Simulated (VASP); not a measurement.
# Ti: surface energy and work function by face, part 5 of 5

Which face of Ti is cheapest, and which holds its electrons hardest?

VASP 6.6.1; PBE; plane waves and PAW (Ti).

So far. Step 5 (Vacuum level and density of states, 8 atoms, face …): The vacuum level lies 4.38 eV above the Fermi level at the upper face; both faces agree, as the slab has next to no dipole. Step 6 (Surface relaxation, 12 atoms, face Ti(10-10)): The run ended after 12 ionic steps, 0.052 eV below its first step, once the forces on the free atoms met EDIFFG = -0.03.

**7. Vacuum level and density of states, 12 atoms, face Ti(10-10)**

INCAR

```
SYSTEM = Ti
PREC = Normal
ENCUT = 320
EDIFF = 1E-06
NELM = 120
ISMEAR = 1
SIGMA = 0.15
LREAL = .FALSE.
ALGO = Fast
GGA = PE
NBANDS = 36
LASPH = .TRUE.
LORBIT = 11
LWAVE = .FALSE.
LCHARG = .TRUE.
KPAR = 4
IDIPOL = 3
LDIPOL = .TRUE.
DIPOL = 0.5 0.5 0.5
LVHAR = .TRUE.
LVACPOTAV = .TRUE.
NEDOS = 1500
```

POSCAR

```
Ti
1.0
    2.9247316052      0.0000000000      0.0000000000
    0.0000000000      4.6245123023      0.0000000000
    0.0000000000      0.0000000000     28.5087566366
Ti
12
Direct
    0.0000000000      0.0000000000      0.2662133942
    0.5000000000      0.0000000000      0.3506535604
    0.5000000000      0.5000000000      0.2949351185
    0.0000000000      0.0000000000      0.4400366519
    0.0000000000      0.5000000000      0.3819894943
    0.5000000000      0.0000000000      0.5294132697
    0.5000000000      0.5000000000      0.4705867303
    0.0000000000      0.0000000000      0.6180105057
    0.0000000000      0.5000000000      0.5599633481
    0.5000000000      0.0000000000      0.7050648815
    0.5000000000      0.5000000000      0.6493464396
    0.0000000000      0.5000000000      0.7337866058
```

KPOINTS

```
Automatic mesh
0
Gamma
10 7 1
0 0 0
```

PAW data sets: Ti (PBE family, release 64).

Started as:

```
mpirun -np 4 vasp_std
```

The log of the run:

```text
[... set-up lines as in an earlier step ...]
 entering main loop
       N       E                     dE             d eps       ncg     rms          rms(c)
DAV:   1     0.177338704941E+03    0.17734E+03   -0.11599E+04  1728   0.731E+02
DAV:   2    -0.760817638881E+02   -0.25342E+03   -0.23810E+03  1836   0.198E+02
DAV:   3    -0.103717444333E+03   -0.27636E+02   -0.25813E+02  2588   0.615E+01
DAV:   4    -0.105457862820E+03   -0.17404E+01   -0.16700E+01  2808   0.168E+01
DAV:   5    -0.105522001804E+03   -0.64139E-01   -0.63153E-01  2736   0.294E+00    0.378E+01
RMM:   6    -0.122375809580E+03   -0.16854E+02   -0.11605E+02  3077   0.651E+01    0.222E+01
RMM:   7    -0.137301497344E+03   -0.14926E+02   -0.14639E+02  2702   0.615E+01    0.268E+01
RMM:   8    -0.919073218521E+02    0.45394E+02   -0.34359E+01  1930   0.299E+01    0.117E+01
RMM:   9    -0.906274766150E+02    0.12798E+01   -0.17443E+01  2647   0.114E+01    0.857E+00
RMM:  10    -0.922765105862E+02   -0.16490E+01   -0.12037E+01  2409   0.140E+01    0.950E+00
RMM:  11    -0.904651800143E+02    0.18113E+01   -0.22391E+00  2342   0.619E+00    0.639E+00
RMM:  12    -0.901421389191E+02    0.32304E+00   -0.24631E+00  2505   0.480E+00    0.515E+00
RMM:  13    -0.898657753355E+02    0.27636E+00   -0.36793E+00  2636   0.602E+00    0.270E+00
RMM:  14    -0.897575905474E+02    0.10818E+00   -0.37652E-01  2325   0.241E+00    0.185E+00
RMM:  15    -0.897493960842E+02    0.81945E-02   -0.19656E-01  2719   0.109E+00    0.146E+00
RMM:  16    -0.897486976360E+02    0.69845E-03   -0.14310E-01  2597   0.946E-01    0.124E+00
RMM:  17    -0.897390556533E+02    0.96420E-02   -0.16843E-01  2495   0.139E+00    0.850E-01
RMM:  18    -0.897322941817E+02    0.67615E-02   -0.68625E-02  2505   0.751E-01    0.446E-01
RMM:  19    -0.897326516522E+02   -0.35747E-03   -0.27019E-02  2709   0.375E-01    0.226E-01
RMM:  20    -0.897346458707E+02   -0.19942E-02   -0.10646E-02  2542   0.293E-01    0.234E-01
RMM:  21    -0.897338199071E+02    0.82596E-03   -0.50277E-03  2368   0.266E-01    0.138E-01
RMM:  22    -0.897336803165E+02    0.13959E-03   -0.42203E-03  2696   0.171E-01    0.707E-02
RMM:  23    -0.897337448400E+02   -0.64524E-04   -0.55476E-04  2659   0.710E-02    0.672E-02
RMM:  24    -0.897336927078E+02    0.52132E-04   -0.35714E-04  2433   0.599E-02    0.257E-02
RMM:  25    -0.897337717638E+02   -0.79056E-04   -0.40217E-04  2637   0.500E-02    0.491E-02
RMM:  26    -0.897338119667E+02   -0.40203E-04   -0.73129E-05  2581   0.275E-02    0.527E-02
RMM:  27    -0.897337931791E+02    0.18788E-04   -0.11379E-04  2553   0.342E-02    0.111E-02
RMM:  28    -0.897338471467E+02   -0.53968E-04   -0.84463E-05  2616   0.229E-02    0.202E-02
RMM:  29    -0.897338853663E+02   -0.38220E-04   -0.14135E-05  2132   0.115E-02    0.141E-02
RMM:  30    -0.897339037829E+02   -0.18417E-04   -0.12173E-05  1932   0.714E-03    0.936E-03
RMM:  31    -0.897339263843E+02   -0.22601E-04   -0.25040E-05  2439   0.116E-02    0.480E-03
RMM:  32    -0.897339285904E+02   -0.22060E-05   -0.43416E-06  1503   0.388E-03    0.287E-03
RMM:  33    -0.897339308743E+02   -0.22840E-05   -0.78315E-06  1428   0.237E-03    0.211E-03
RMM:  34    -0.897339319231E+02   -0.10487E-05   -0.40230E-06  1397   0.300E-03    0.514E-04
RMM:  35    -0.897339327162E+02   -0.79312E-06   -0.66319E-06  1241   0.167E-03
 [... a notice as in an earlier step ...]

   1 F= -.89733933E+02 E0= -.89733601E+02  d E =-.994840E-03
```

Wall time 42 s (4 MPI ranks of Intel Xeon 6975P-C (Granite Rapids), shared host); peak memory 1 GiB.

Parts of OUTCAR (step 7):

```text
   NELECT =      48.0000    total number of electrons

 dipolmoment           0.000000      0.000000      0.000000 electrons x Angstroem

 E-fermi :  -0.0394

 k-point     1 :       0.0000    0.0000    0.0000
  band No.  band energies     occupation
    ...
     17      -0.5534      2.00001
     18      -0.5099      2.00009
     19      -0.4903      2.00018
     20      -0.3554      2.01115
     21      -0.0928      1.56245
     22       0.0689      0.06553
     23       0.2573     -0.01714
     24       0.3417     -0.00193
     25       0.4471     -0.00004
     26       0.5137     -0.00000
    ...

  Total       -3.1952995     -2.3606240     -0.2801729      0.0000000      0.0000000      0.0000000
  in kB      -13.2767543     -9.8086031     -1.1641435      0.0000000      0.0000000      0.0000000
  external PRESSURE =      -8.0831670 kB  Pullay stress =       0.0000000 kB

 POSITION                                       TOTAL-FORCE (eV/Angst)
 -----------------------------------------------------------------------------------
      0.00000      0.00000      7.58941         0.000000      0.000000      0.028821
      1.46237      0.00000      9.99670         0.000000      0.000000      0.003131
      1.46237      2.31226      8.40823         0.000000      0.000000     -0.010914
      0.00000      0.00000     12.54490         0.000000      0.000000      0.017988
      0.00000      2.31226     10.89005         0.000000      0.000000     -0.007257
      1.46237      0.00000     15.09291         0.000000      0.000000      0.021064
      1.46237      2.31226     13.41584         0.000000      0.000000     -0.021064
      0.00000      0.00000     17.61871         0.000000      0.000000      0.007257
      0.00000      2.31226     15.96386         0.000000      0.000000     -0.017988
      1.46237      0.00000     20.10052         0.000000      0.000000      0.010914
      1.46237      2.31226     18.51206         0.000000      0.000000     -0.003131
      0.00000      2.31226     20.91934         0.000000      0.000000     -0.028821
 -----------------------------------------------------------------------------------
    total drift:                                0.000000     -0.000000      0.000000

  FREE ENERGIE OF THE ION-ELECTRON SYSTEM (eV)
  ---------------------------------------------------
  free  energy   TOTEN  =       -89.7339327162 eV

  energy  without entropy=      -89.7329378765  energy(sigma->0) =      -89.73360110

 vacuum level on the upper side and lower side of the slab         3.837         3.837

[... 8 parts as in an earlier step ...]

[... 9 further parts left out ...]
```

This step gave:

| Property | Result |
| --- | --- |
| electronic cycles | 35 |
| free energy (TOTEN) | -89.7339 eV |
| energy at zero smearing | -89.7336 eV |
| Fermi energy | -0.0394 eV |
| dipole moment | 0, 0, 0 e·Å |
| vacuum levels | 3.837, 3.837 eV |
| work functions of the upper and lower face | 3.876, 3.876 eV |

The planar average of the electrostatic potential oscillates, so the rows of the table below give means over windows of 2.49 Å about each position, cut where the curve ends. Its maxima inside the range that stand out by 2 % of the span (Å: eV): 9.3: -2.10, 11.8: -1.85, 14.3: -1.76, 16.7: -1.85, 19.2: -2.10. Its minima: 8.0: -4.93, 10.4: -4.64, 13.0: -4.69, 15.5: -4.69, 18.1: -4.64, 20.5: -4.93.

Zero at the Fermi level. Table of planar average of the electrostatic potential by height; means over each step:

```csv
height (Å),planar average of the electrostatic potential (eV)
1.25,3.88
3.74,3.86
6.23,1.48
8.71,-3.38
11.21,-3.11
13.70,-3.09
16.19,-3.13
18.68,-3.27
21.17,-2.06
23.66,3.67
26.15,3.88
```

Density of states in the PAW spheres, an atom over height of the layer and energy from the Fermi level.

Values in states/eV, 22 rows by 12 columns, each cell a mean:
```
2.35 1.98 1.82 2.17 1.94 2.07 2.07 1.94 2.17 1.82 1.98 2.35
2.08 1.64 1.25 1.05 1.09 1.01 1.01 1.09 1.05 1.25 1.64 2.08
1.20 1.13 0.90 0.90 1.09 1.04 1.04 1.09 0.90 0.90 1.13 1.20
2.00 1.69 1.43 1.60 1.66 1.67 1.67 1.66 1.60 1.43 1.69 2.00
0.95 1.15 1.20 1.21 1.11 1.14 1.14 1.11 1.21 1.20 1.15 0.95
0.96 1.03 1.21 1.20 1.17 1.18 1.18 1.17 1.20 1.21 1.03 0.96
0.90 1.08 1.29 1.17 1.07 1.09 1.09 1.07 1.17 1.29 1.08 0.90
0.59 0.70 0.95 0.89 0.85 0.83 0.83 0.85 0.89 0.95 0.70 0.59
0.36 0.44 0.58 0.60 0.57 0.57 0.57 0.57 0.60 0.58 0.44 0.36
0.24 0.28 0.33 0.34 0.32 0.32 0.32 0.32 0.34 0.33 0.28 0.24
0.16 0.19 0.20 0.18 0.19 0.19 0.19 0.19 0.18 0.20 0.19 0.16
0.13 0.16 0.18 0.17 0.18 0.17 0.17 0.18 0.17 0.18 0.16 0.13
0.08 0.11 0.13 0.12 0.12 0.14 0.14 0.12 0.12 0.13 0.11 0.08
0.08 0.11 0.13 0.12 0.10 0.10 0.10 0.10 0.12 0.13 0.11 0.08
0.03 0.05 0.09 0.10 0.09 0.09 0.09 0.09 0.10 0.09 0.05 0.03
0.02 0.04 0.06 0.07 0.06 0.05 0.05 0.06 0.07 0.06 0.04 0.02
0.01 0.01 0.03 0.03 0.04 0.05 0.05 0.04 0.03 0.03 0.01 0.01
0.00 0.00 0.00 0.00 0.00 0.00 0.00 0.00 0.00 0.00 0.00 0.00
0.00 0.00 0.00 0.00 0.00 0.00 0.00 0.00 0.00 0.00 0.00 0.00
0.00 0.00 0.00 0.00 0.00 0.00 0.00 0.00 0.00 0.00 0.00 0.00
0.00 0.00 0.00 0.00 0.00 0.00 0.00 0.00 0.00 0.00 0.00 0.00
0.00 0.00 0.00 0.00 0.00 0.00 0.00 0.00 0.00 0.00 0.00 0.00
```
Columns: height of the layer (Å) from 7.6 to 20.9 (not evenly spaced); rows upwards: energy from the Fermi level (eV) from -7.9 to 0.5.

Valence density in the ca plane at fractional y = 0.000, with atoms of Ti within 0.2 Å of it. It is the smooth field of the valence electrons, not physical close to the nuclei.

Ten even steps from '0' (0.0 e/Å³) to '9' (1.1 e/Å³), each cell a mean:
```
11111258741111111112687311111110000000000000
32211134321112222111343211123210000000000000
66311111221124653111112211256420000000000000
98421111111126984111111222379730000000000000
87411111111125874111111222368620000000000000
44211122221113442111222211234310000000000000
22211246531111122112465311112110000000000000
11111269842111111223698411111111000000000000
```
Columns run along c (16.0 Å, from fractional 0.35 to 0.91 of the cell), rows up along a (2.9 Å). Atoms in or near the plane, at fractional coordinates: Ti at (0.35, 0.50), Ti at (0.44, 0.00), Ti at (0.53, 0.50), Ti at (0.62, 0.00), Ti at (0.71, 0.50).

The map of layer states is cut here 0.5 eV above the Fermi level, so it leaves out the states above that.

The vacuum level lies 3.88 eV above the Fermi level at the upper face; both faces agree, as the slab has next to no dipole.

The program found no field-free point at its default tolerance, but its printed level agrees with the flat part of the planar average.

On this mesh the fine structure of the density of states is sampling noise, and high empty states may be cut by the number of bands.

**8. The faces side by side**

This step: surfaces of a metal, PBE; plane waves and PAW (VASP 6.6.1).

No new run; the numbers come from the runs before.

Symmetric slabs, all atoms free. All faces:

```csv
face,layers,area a surface atom (Å²),work function (eV),surface energy as cut (J/m²),surface energy relaxed (J/m²),change of the top spacing (%)
Ti(0001),8,7.408,4.38,2.096,1.966,-7.35
Ti(10-10),12,13.53,3.876,2.055,2.024,-3.02
```

Each surface energy is the slab's energy less its number of atoms times the bulk energy of -7.7628 eV, over twice the cell's area.

**9. Results**

| Property | Result |
| --- | --- |
| Ti(0001) | 1.97 J/m², 4.38 eV |
| Ti(10-10) | 2.02 J/m², 3.88 eV |

What this shows: The cheapest face is Ti(0001) at 1.97 J/m², against 2.02 for Ti(10-10). The work functions are 4.38 eV for Ti(0001) and 3.88 eV for Ti(10-10). The densest face has the highest work function, as the smoothing of the electron density over an open face lowers the surface dipole. The two cheapest faces differ by under 4 %, which one mesh and one thickness don't resolve. The top spacing changes by -7.3 % on Ti(0001) and -3.0 % on Ti(10-10). Of the two ends of the prism face, the one with the short outer spacing was run. One thickness was run for each face, and bulk and slab meshes don't match, which leaves some hundredths of a J/m². The cells are 1 × 1 and can't reconstruct. A static run ended above the relaxation before it, so the levels read from it are doubtful. In 1 of the runs the program warns that the highest band is occupied, so too few bands may distort their numbers, and shifts that rest on them are no clean test of a setting.

[Lines on the potential files, build, host, timing and source positions are cut from VASP's logs without a mark.]

[Logs are printed without paths, hosts, clocks, repeated set-up lines and the standing remarks that a program may print on its own settings, such as how far it seeks lower states.]

[Hosts, paths, dates, database ids (printed as entryN), source tags and the programs' standing remarks are cut or masked in the printed files.]

[Runs that stopped without an error message from VASP are left out.]

[In band tables of VASP the shares of atoms and orbitals are scaled to a sum of 1 inside the atoms' spheres.]
